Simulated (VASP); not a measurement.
Wanted: the native input for a VASP 6.6.1 run.

```
Task                   : relaxation of cell and atoms
Functional             : revPBE
Potentials or basis    : VASP PAW PBE potentials, release 64 (Te)
Cutoff                 : 600 eV
k mesh                 : 4 × 4 × 4
Occupations            : fermi-dirac, width 0.1 eV
Spin                   : no spin polarisation
Dipole correction      : no
Further INCAR settings : ALGO = Normal; EDIFF = 1e-07; IBRION = 2; EDIFFG = -0.01; NSW = 80; ISIF = 3
```

The structure of Te lies in POSCAR:

```
Te
1.0
    6.1330711348      0.0000000000      0.0000000000
    0.0000000000      6.1330711348      0.0000000000
    0.0000000000      0.0000000000      6.1330711348
Te
8
Direct
    0.0000000000      0.0000000000      0.0000000000
    0.5000000000      0.5000000000      0.5000000000
    0.2500000000      0.0000000000      0.5000000000
    0.7500000000      0.0000000000      0.5000000000
    0.5000000000      0.2500000000      0.0000000000
    0.5000000000      0.7500000000      0.0000000000
    0.0000000000      0.5000000000      0.2500000000
    0.0000000000      0.5000000000      0.7500000000
```

One way to write it, as run:

INCAR

```
SYSTEM = Te
ALGO = Normal
EDIFF = 1E-7
EDIFFG = -0.01
ENCUT = 600
GGA = RE
IBRION = 2
ISIF = 3
ISMEAR = -1
LASPH = .TRUE.
LCHARG = .FALSE.
LREAL = .FALSE.
LWAVE = .FALSE.
NELM = 80
NSW = 80
PREC = Accurate
SIGMA = 0.1
```

KPOINTS

```
k-points
0
G
  4 4 4
  0 0 0
```

Potentials or basis: VASP PAW PBE potentials, release 64 (Te).

The run is started by

```console
$ cat potpaw_PBE.64/Te/POTCAR > POTCAR
$ mpirun -np 1 vasp_std > vasp.out
```

It gave:

* Relaxed volume: 29.74 Å³/atom
* Relaxed cell: a = 6.197 Å, b = 6.197 Å, c = 6.197 Å, α = 90.00°, β = 90.00°, γ = 90.00°
* Space group after relaxing (to 0.1 Å): Pm-3n (No. 223)
* Energy gained by relaxing: 4.3 meV/atom
* Ionic steps: 3
* Pressure after relaxing: 0.0 GPa

Caveat: the highest band isn't always empty, so the run may have too few bands; the PAW data sets were made with another functional, which shifts forces and pressure a little.

Run time: 3.2 min on 1 thread of Intel(R) Xeon(R) Platinum 8488C (Sapphire Rapids), on a shared host, peak memory 0.38 GiB.

A second look at the settings:

There is a warning in the output of the VASP run above:

```
Your highest band is occupied at some k-points! Unless you are
performing a calculation for an insulator or semiconductor, without
unoccupied bands, you have included TOO FEW BANDS!! Please increase
the parameter NBANDS in file INCAR to ensure that the highest band
is unoccupied at all k-points. It is always recommended to include
a few unoccupied bands to accelerate the convergence of
molecular-dynamics runs (even for insulators or semiconductors),
since the presence of unoccupied bands improves wavefunction
prediction and helps to suppress 'band-crossings'.
```

With 29 bands the highest one wasn't always empty. A run without an empty band can't tell whether further states should be occupied, and if they should, its results are off.

The run was repeated with this line in the INCAR, all else as before:

```
NBANDS = 41
```

The warning no longer appears.

|  | first run | second run |
| --- | --- | --- |
| energy per atom, σ → 0 (eV) | -2.3211 | -2.3248 |
| relaxed volume per atom (Å³) | 29.74 | 29.71 |
| relaxed length of the first cell vector (Å) | 6.197 | 6.194 |

With the change the energy per atom falls by 0.0037 eV. As far as this setting goes, the second run's values are the better ones. The other settings and the input cell are as before, and weren't tested.

Both runs used VASP 6.6.1, the later one in a build with local bug fixes that don't change this comparison. The second took 210 s on one core of an Intel Xeon 6975P-C, on a shared host.
